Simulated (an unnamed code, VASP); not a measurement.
# Cross-check of ZnSe between VASP and the unnamed code, part 2 of 2

Wanted: the spread between two codes on one cell, functional and k mesh.

VASP 6.6.1 and the unnamed code.

So far: The starting structure; the unnamed code: dielectric response, LDA.

### Step 3. VASP: dielectric response, LDA

Level of this step: LDA; plane waves and PAW (Zn, Se) (VASP).

The same cell, functional (in two slightly different forms) and mesh now go to VASP, with its own data sets and cutoff.

Lines of VASP's logs that name or quote its potential files are left out.

File INCAR:

```
SYSTEM = ZnSe
PREC = Accurate
ENCUT = 450
EDIFF = 1E-08
NELM = 120
ISMEAR = 0
SIGMA = 0.02
LREAL = .FALSE.
ALGO = Normal
GGA = CA
NBANDS = 15
LASPH = .TRUE.
LWAVE = .FALSE.
LCHARG = .FALSE.
KPAR = 16
LEPSILON = .TRUE.
```

File POSCAR:

```
ZnSe
1.0
    0.0000000000      2.8340000000      2.8340000000
    2.8340000000      0.0000000000      2.8340000000
    2.8340000000      2.8340000000      0.0000000000
Zn Se
1 1
Direct
    0.0000000000      0.0000000000      0.0000000000
    0.2500000000      0.2500000000      0.2500000000
```

File KPOINTS:

```
Automatic mesh
0
Gamma
10 10 10
0 0 0
```

The projector-augmented-wave data sets are Zn and Se (LDA family, release 64).

On the command line:

```sh
> mpirun -np 16 vasp_std
```

Numbers of over 12 decimals in the logs are rounded to 6 here.

What it wrote:

```text
[banner, memory and clock lines left out]
running   16 mpi-ranks, on    1 nodes
 distrk:  each k-point on    1 cores,   16 groups
 distr:  one band on    1 cores,    1 groups

 POSCAR found type information on POSCAR ZnSe
 POSCAR found :  2 types and       2 ions
|                                                                             |
|           W    W    AA    RRRRR   N    N  II  N    N   GGGG   !!!           |
|           W    W   A  A   R    R  NN   N  II  NN   N  G    G  !!!           |
|           W    W  A    A  R    R  N N  N  II  N N  N  G       !!!           |
|           W WW W  AAAAAA  RRRRR   N  N N  II  N  N N  G  GGG   !            |
|           WW  WW  A    A  R   R   N   NN  II  N   NN  G    G                |
|           W    W  A    A  R    R  N    N  II  N    N   GGGG   !!!           |
|                                                                             |
|     For optimal performance we recommend to set                             |
|       NCORE = 2 up to number-of-cores-per-socket                            |
|     NCORE specifies how many cores store one orbital (NPAR=cpu/NCORE).      |
|     This setting can greatly improve the performance of VASP for DFT.       |
|     The default, NCORE=1 might be grossly inefficient on modern             |
|     multi-core architectures or massively parallel machines. Do your [...]  |
|     Unfortunately you need to use the default for GW and RPA                |
|     calculations (for HF NCORE is supported but not extensively tested      |
|     yet).                                                                   |
|                                                                             |

 LDA part: xc-table for (Slater(with rela. corr.)+CA(PZ))
 , standard interpolation
 POSCAR, INCAR and KPOINTS ok, starting setup
 FFT: planning ... GRIDC
 FFT: planning ... GRID_SOFT
 FFT: planning ... GRID
 WAVECAR not read
 entering main loop
       N       E                     dE             d eps       ncg     rms          rms(c)
DAV:   1     0.799627993267E+02    0.79963E+02   -0.81568E+03  1410   0.122E+03
DAV:   2    -0.272573562922E+01   -0.82689E+02   -0.78408E+02  1585   0.243E+02
DAV:   3    -0.761556146039E+01   -0.48898E+01   -0.48722E+01  1627   0.599E+01
DAV:   4    -0.765695151191E+01   -0.41390E-01   -0.41385E-01  1767   0.602E+00
DAV:   5    -0.765717271177E+01   -0.22120E-03   -0.22120E-03  1711   0.389E-01    0.477E+00
DAV:   6    -0.737980897248E+01    0.27736E+00   -0.58801E-01  2022   0.261E+01    0.365E+00
DAV:   7    -0.735541170851E+01    0.24397E-01   -0.15234E-01  1655   0.390E+00    0.152E+00
DAV:   8    -0.735115361432E+01    0.42581E-02   -0.32656E-03  2073   0.720E-01    0.403E-01
DAV:   9    -0.735062035582E+01    0.53326E-03   -0.88922E-04  1662   0.249E-01    0.601E-02
DAV:  10    -0.735063662576E+01   -0.16270E-04   -0.89558E-05  1719   0.960E-02    0.158E-02
DAV:  11    -0.735063265595E+01    0.39698E-05   -0.10129E-05  2141   0.543E-02    0.360E-03
DAV:  12    -0.735063275037E+01   -0.94418E-07   -0.18303E-06  1746   0.950E-03    0.138E-03
DAV:  13    -0.735063276056E+01   -0.10190E-07   -0.59222E-08  1690   0.301E-03    0.481E-04
DAV:  14    -0.735063276086E+01   -0.29695E-09   -0.37830E-09   992   0.592E-04
   1 F= -.73506328E+01 E0= -.73506328E+01  d E =-.661631E-31
 Linear response reoptimize wavefunctions to high precision
DAV:   1    -0.735063276055E+01    0.30559E-09   -0.12393E-09  1454   0.564E-04
DAV:   2    -0.735063276059E+01   -0.34106E-10   -0.46616E-10   845   0.169E-04
 Linear response G [H, r] |phi>, progress :
  Direction:   1
       N       E                     dE             d eps       ncg     rms
RMM:   1    -0.531292761951E+02   -0.53129E+02    0.16009E+02  2331   0.676E+01
RMM:   2    -0.548275332566E+02   -0.16983E+01   -0.94139E+00  2415   0.223E+01
RMM:   3    -0.549724641088E+02   -0.14493E+00   -0.39233E-01  2522   0.459E+00
RMM:   4    -0.549788522827E+02   -0.63882E-02   -0.33200E-02  2650   0.914E-01
RMM:   5    -0.549783962243E+02    0.45606E-03   -0.59450E-03  2661   0.241E-01
RMM:   6    -0.549781993036E+02    0.19692E-03   -0.16993E-03  2723   0.682E-02
RMM:   7    -0.549781184580E+02    0.80846E-04   -0.65962E-04  2692   0.221E-02
RMM:   8    -0.549780811326E+02    0.37325E-04   -0.24961E-04  2370   0.793E-03
RMM:   9    -0.549780671836E+02    0.13949E-04   -0.46846E-05  2171   0.331E-03
RMM:  10    -0.549780615758E+02    0.56078E-05    0.12303E-05  2022   0.177E-03
RMM:  11    -0.549780590609E+02    0.25150E-05    0.35996E-05  1786   0.120E-03
RMM:  12    -0.549780582034E+02    0.85751E-06    0.17565E-05  1635   0.102E-03
RMM:  13    -0.549780576658E+02    0.53754E-06    0.40782E-05  1503   0.956E-04
RMM:  14    -0.549780573321E+02    0.33373E-06    0.65280E-05  1358   0.959E-04
RMM:  15    -0.549780572463E+02    0.85740E-07    0.81562E-05  1288   0.948E-04
 Linear response G [H, r] |phi>, progress :
  Direction:   2
       N       E                     dE             d eps       ncg     rms
RMM:   1    -0.540030728711E+02   -0.54003E+02    0.13225E+02  2308   0.659E+01
RMM:   2    -0.569151259008E+02   -0.29121E+01   -0.86660E+00  2391   0.211E+01
RMM:   3    -0.570195474403E+02   -0.10442E+00   -0.34279E-01  2503   0.425E+00
RMM:   4    -0.570238579651E+02   -0.43105E-02   -0.31207E-02  2657   0.857E-01
[...]
RMM:   4    -0.109157521757E+01   -0.86950E-05   -0.78682E-05  2558   0.262E-02
RMM:   5    -0.109157609650E+01   -0.87893E-06   -0.92487E-06  2550   0.816E-03
RMM:   6    -0.109157623104E+01   -0.13454E-06   -0.16208E-06  2153   0.275E-03
RMM:   7    -0.109157631264E+01   -0.81600E-07   -0.16450E-07  1674   0.107E-03
RMM:   8    -0.109157631824E+01   -0.56005E-08    0.53421E-08  1699   0.426E-04
 change of polarisation eV/A/(eV/A) component  1 :     2.183     1.038     0.258
 dielectric tensor                  component  1 :     9.678     4.126     1.025
 Linear response to external field (no local field effect), progress :
  Direction:   2
       N       E                     dE             d eps       ncg     rms          rms(c)
RMM:   1    -0.105067615761E+01   -0.10507E+01   -0.46053E+00  2012   0.380E+00
RMM:   2    -0.116877060719E+01   -0.11809E+00   -0.18297E-02  2445   0.741E-01
RMM:   3    -0.116915324276E+01   -0.38264E-03   -0.62201E-04  2474   0.125E-01
RMM:   4    -0.116915991196E+01   -0.66692E-05   -0.82953E-05  2556   0.288E-02
RMM:   5    -0.116916066868E+01   -0.75672E-06   -0.98567E-06  2536   0.925E-03
RMM:   6    -0.116916076574E+01   -0.97061E-07   -0.15953E-06  2112   0.311E-03
RMM:   7    -0.116916085514E+01   -0.89395E-07   -0.19902E-07  1673   0.122E-03
RMM:   8    -0.116916085645E+01   -0.13093E-08    0.61806E-08  1680   0.477E-04
 change of polarisation eV/A/(eV/A) component  2 :     1.038     2.338    -0.372
 dielectric tensor                  component  2 :     4.126    10.295    -1.480
 Linear response to external field (no local field effect), progress :
  Direction:   3
       N       E                     dE             d eps       ncg     rms          rms(c)
RMM:   1    -0.492806159223E+00   -0.49281E+00   -0.19231E+00  2023   0.322E+00
RMM:   2    -0.584747759454E+00   -0.91942E-01   -0.12685E-02  2471   0.627E-01
RMM:   3    -0.585087988018E+00   -0.34023E-03   -0.32385E-04  2417   0.867E-02
RMM:   4    -0.585096184375E+00   -0.81964E-05   -0.41913E-05  2521   0.167E-02
RMM:   5    -0.585096668014E+00   -0.48364E-06   -0.45719E-06  2495   0.462E-03
RMM:   6    -0.585096729995E+00   -0.61981E-07   -0.91801E-07  2094   0.147E-03
RMM:   7    -0.585096770063E+00   -0.40068E-07   -0.16729E-07  1622   0.553E-04
RMM:   8    -0.585096765581E+00    0.44816E-08    0.13825E-08  1618   0.217E-04
 change of polarisation eV/A/(eV/A) component  3 :     0.257    -0.372     1.170
 dielectric tensor                  component  3 :     1.021    -1.480     5.652
 Linear response to external field, progress :
  Direction:   1
       N       E                     dE             d eps       ncg     rms          rms(c)
RMM:   1    -0.841572937983E+00   -0.84157E+00   -0.36015E+00  7294   0.359E+00
RMM:   2    -0.948152180031E+00   -0.10658E+00   -0.15620E-02  8986   0.700E-01    0.144E+00
RMM:   3    -0.906940345194E+00    0.41212E-01   -0.25302E-02  8698   0.862E-01    0.775E-01
RMM:   4    -0.922376115802E+00   -0.15436E-01   -0.29936E-02  9003   0.895E-01    0.144E-01
RMM:   5    -0.930636286915E+00   -0.82602E-02   -0.14328E-03  9066   0.189E-01    0.298E-02
RMM:   6    -0.931564548096E+00   -0.92826E-03   -0.88889E-05  8660   0.457E-02    0.156E-02
RMM:   7    -0.931811607023E+00   -0.24706E-03   -0.17745E-05  9076   0.135E-02    0.140E-03
RMM:   8    -0.931826472545E+00   -0.14866E-04   -0.19966E-06  8745   0.277E-03    0.955E-04
RMM:   9    -0.931825402941E+00    0.10696E-05   -0.60305E-07  9337   0.943E-04    0.883E-05
RMM:  10    -0.931827783757E+00   -0.23808E-05   -0.30731E-07  7479   0.249E-04    0.327E-05
RMM:  11    -0.931828323487E+00   -0.53973E-06   -0.39680E-07  6631   0.119E-04    0.902E-06
 change of polarisation eV/A/(eV/A) component  1 :     1.765     0.423     0.216
 dielectric tensor                  component  1 :     8.017     1.683     0.859
 Linear response to external field, progress :
  Direction:   2
       N       E                     dE             d eps       ncg     rms          rms(c)
RMM:   1    -0.840873214744E+00   -0.84087E+00   -0.35945E+00  7294   0.359E+00
RMM:   2    -0.948239987483E+00   -0.10737E+00   -0.15988E-02  8987   0.701E-01    0.144E+00
RMM:   3    -0.906954250977E+00    0.41286E-01   -0.25230E-02  8701   0.862E-01    0.775E-01
RMM:   4    -0.922392763434E+00   -0.15439E-01   -0.29864E-02  8998   0.895E-01    0.144E-01
RMM:   5    -0.930645849367E+00   -0.82531E-02   -0.14139E-03  9068   0.189E-01    0.298E-02
RMM:   6    -0.931579414132E+00   -0.93356E-03   -0.86814E-05  8664   0.458E-02    0.156E-02
RMM:   7    -0.931825321633E+00   -0.24591E-03   -0.17006E-05  9094   0.135E-02    0.140E-03
RMM:   8    -0.931840417871E+00   -0.15096E-04   -0.22601E-06  8741   0.277E-03    0.954E-04
RMM:   9    -0.931839361660E+00    0.10562E-05   -0.73350E-07  9332   0.950E-04    0.869E-05
RMM:  10    -0.931841735439E+00   -0.23738E-05   -0.38667E-07  7453   0.248E-04    0.327E-05
RMM:  11    -0.931842256703E+00   -0.52126E-06   -0.39333E-07  6546   0.118E-04    0.883E-06
 change of polarisation eV/A/(eV/A) component  2 :     0.393     1.765     0.185
 dielectric tensor                  component  2 :     1.561     8.017     0.735
 Linear response to external field, progress :
  Direction:   3
       N       E                     dE             d eps       ncg     rms          rms(c)
RMM:   1    -0.841167507733E+00   -0.84117E+00   -0.35975E+00  7295   0.359E+00
RMM:   2    -0.948218768395E+00   -0.10705E+00   -0.15948E-02  8987   0.700E-01    0.144E+00
RMM:   3    -0.906947633519E+00    0.41271E-01   -0.25279E-02  8699   0.862E-01    0.775E-01
RMM:   4    -0.922384582790E+00   -0.15437E-01   -0.29918E-02  8998   0.895E-01    0.144E-01
RMM:   5    -0.930634750717E+00   -0.82502E-02   -0.14148E-03  9068   0.190E-01    0.298E-02
RMM:   6    -0.931567068120E+00   -0.93232E-03   -0.85341E-05  8661   0.457E-02    0.156E-02
RMM:   7    -0.931813869817E+00   -0.24680E-03   -0.16691E-05  9082   0.135E-02    0.140E-03
RMM:   8    -0.931828858055E+00   -0.14988E-04   -0.21257E-06  8750   0.277E-03    0.953E-04
RMM:   9    -0.931827813892E+00    0.10442E-05   -0.68881E-07  9348   0.943E-04    0.872E-05
RMM:  10    -0.931830184115E+00   -0.23702E-05   -0.36535E-07  7421   0.249E-04    0.328E-05
RMM:  11    -0.931830707477E+00   -0.52336E-06   -0.38235E-07  6554   0.118E-04    0.902E-06
 change of polarisation eV/A/(eV/A) component  3 :     0.317     0.323     1.765
 dielectric tensor                  component  3 :     1.259     1.284     8.017
 Born effective charges drift removed
```

Parts of OUTCAR (step 3):

```text
ion  position               nearest neighbor table
   1  0.000  0.000  0.000-   2 2.45   2 2.45   2 2.45   2 2.45
   2  0.250  0.250  0.250-   1 2.45   1 2.45   1 2.45   1 2.45

  LATTYP: Found a face centered cubic cell.
 ALAT       =     5.6680000000

 Subroutine GETGRP returns: Found 24 space group operations
 (whereof 24 operations were pure point group operations)

The static configuration has the point symmetry T_d .

 Found     47 irreducible k-points:

   k-points           NKPTS =     47   k-points in BZ     NKDIM =     47   number of bands    NBANDS=     15

   dimension x,y,z NGX =    28 NGY =   28 NGZ =   28
   dimension x,y,z NGXF=    56 NGYF=   56 NGZF=   56

   ENCUT  =  450.0 eV  33.07 Ry    5.75 a.u.   6.93  6.93  6.93*2*pi/ulx,y,z

   NELECT =      18.0000    total number of electrons

 k-points in reciprocal lattice and weights: Automatic mesh
   0.00000000  0.00000000  0.00000000       0.001
   0.10000000  0.00000000  0.00000000       0.008
   0.20000000  0.00000000  0.00000000       0.008
   0.30000000  0.00000000  0.00000000       0.008
   0.40000000  0.00000000  0.00000000       0.008
   0.50000000  0.00000000  0.00000000       0.004
   0.10000000  0.10000000  0.00000000       0.006
   0.20000000  0.10000000  0.00000000       0.024
   0.30000000  0.10000000  0.00000000       0.024
[...]
-0.30000000  0.40000000  0.20000000       0.024
  -0.30000000  0.50000000  0.20000000       0.012

 average (electrostatic) potential at core
       1 -38.2018       2 -62.1849

  Total       -0.9061179     -0.9061179     -0.9061179      0.0000000      0.0000000     -0.0000000
  in kB      -31.8908241    -31.8908241    -31.8908241      0.0000000      0.0000000     -0.0000000
  external PRESSURE =     -31.8908241 kB  Pullay stress =       0.0000000 kB

  energy-cutoff  :      450.00
  volume of cell :       45.52
      direct lattice vectors                 reciprocal lattice vectors
     0.000000000  2.834000000  2.834000000    -0.176429076  0.176429076  0.176429076
     2.834000000  0.000000000  2.834000000     0.176429076 -0.176429076  0.176429076
     2.834000000  2.834000000  0.000000000     0.176429076  0.176429076 -0.176429076

 POSITION                                       TOTAL-FORCE (eV/Angst)
 -----------------------------------------------------------------------------------
      0.00000      0.00000      0.00000         0.000000      0.000000      0.000000
      1.41700      1.41700      1.41700        -0.000000     -0.000000     -0.000000
 -----------------------------------------------------------------------------------
    total drift:                               -0.000000     -0.000000      0.000000

 MACROSCOPIC STATIC DIELECTRIC TENSOR (including local field effects in DFT)
 ------------------------------------------------------
           8.016726     0.000000    -0.000000
           0.000000     8.016726    -0.000000
           0.000000     0.000000     8.016726
 ------------------------------------------------------

 PIEZOELECTRIC TENSOR (including local field effects)  for field in x, y, z        (C/m^2)
          XX          YY          ZZ          XY          YZ          ZX
  --------------------------------------------------------------------------------
  x     0.00000    -0.00000     0.00000     0.00000    -0.71554     0.00000
  y     0.00000     0.00000     0.00000     0.00000     0.00000    -0.71554
  z    -0.00000     0.00000     0.00000    -0.71554     0.00000     0.00000

 BORN EFFECTIVE CHARGES (including local field effects) (in |e|, cummulative output)
 ---------------------------------------------------------------------------------
 ion    1
    1     2.06503    -0.00000    -0.00000
    2     0.00000     2.06503     0.00000
    3     0.00000     0.00000     2.06503
 ion    2
    1    -2.06503     0.00000     0.00000
    2     0.00000    -2.06503     0.00000
    3     0.00000    -0.00000    -2.06503
```

The dielectric response converges more slowly with the mesh than energies do, so tensor and charges may still move on a finer one.

### Step 4. Comparison

Known differences besides the PAW data sets themselves: the two LDA forms differ slightly; VASP's response is taken on the typed mesh, the unnamed code refines its own for the field response alone; the data sets hold 28 valence electrons in the unnamed code (default PAW (the set named soft_2) files) and 18 in VASP; the cutoff is 420 eV in the unnamed code and 450 eV in VASP; the unnamed code makes its cores anew for this functional, VASP keeps those of its LDA data sets. Total energies have different zeros and are not compared.

Compared:

```csv
quantity,unnamed code,VASP,difference
ε∞ xx,7.71,8.02,-3.78 %
ε∞ yy,7.71,8.02,-3.78 %
ε∞ zz,7.71,8.02,-3.78 %
Born charge of Zn1 (mean of the diagonal) (e),2.06,2.07,-0.01
Born charge of Se2 (mean of the diagonal) (e),-2.06,-2.07,+0.01
```

### Step 5. What came out

| Property | Result |
| --- | --- |
| difference in ε∞ xx (dielectric response, LDA) | -3.8 % |

**Reading.** The difference in ε∞ xx is -3.8 % (dielectric response, LDA), within the 5 % picked in this series as the mark of a large difference. How closely two codes agree says nothing of how well the functional describes the real material.

### Rerun: too coarse a k mesh for the dielectric tensor

The dielectric tensor of VASP's dielectric run in step 3 comes from a 10×10×10 mesh. It converges far more slowly with the k mesh than the energy does, because the transitions with the least energy weigh most and often lie in a small part of the zone. VASP doesn't warn of that, so only denser meshes can show it.

The rerun has a denser mesh.

KPOINTS:

```
Automatic mesh
0
Gamma
20 20 20
0 0 0
```

The runs side by side:

| run | k mesh | ε∞ xx | Born charge xx of the first Zn (e) | Born charge xx of the first Se (e) |
| --- | --- | --- | --- | --- |
| first run | 10×10×10 | 8.017 | 2.065 | -2.065 |
| the same again | 10×10×10 | 8.017 | 2.065 | -2.065 |
| test | 15×15×15 | 7.668 | 2.051 | -2.051 |
| rerun | 20×20×20 | 7.618 | 2.050 | -2.050 |

The last step of the series changes these results by at most 0.051 in ε∞ and 0.002 e, which is about how well the rerun is converged in this setting. The first run was on 16 MPI ranks of Intel Xeon 6975P-C (Granite Rapids), shared host. The new runs used another build of VASP 6.6.1, on 16 MPI ranks of AMD EPYC (Zen 3) in a virtual machine, shared host.

ε∞ xx goes from 8.017 to 7.618 (-5.0 %). These values supersede the first ones. Other numbers and conclusions above still rest on the first settings, and may be off too.

Beside the unnamed code, whose run is unchanged and keeps its own mesh (differences are the unnamed code less VASP):

| quantity | unnamed code | VASP, first | VASP, rerun | difference, first | difference, rerun |
| --- | --- | --- | --- | --- | --- |
| ε∞ xx | 7.713 | 8.017 | 7.618 | -0.303 | +0.096 |
| mean Born charge of the first Zn (e) | 2.058 | 2.065 | 2.050 | -0.007 | +0.008 |
| mean Born charge of the first Se (e) | -2.058 | -2.065 | -2.050 | +0.007 | -0.008 |

The rerun lies closer to the unnamed code in some rows, and farther from it in others.

[Lines on the potential files, build, host, timing and source positions are cut from VASP's logs without a mark.]

[Logs are printed without paths, hosts, clocks, repeated set-up lines and the standing remarks that a program may print on its own settings, such as how far it seeks lower states.]

[Hosts, paths, dates, database ids (printed as entryN), source tags and the programs' standing remarks are cut or masked in the printed files.]
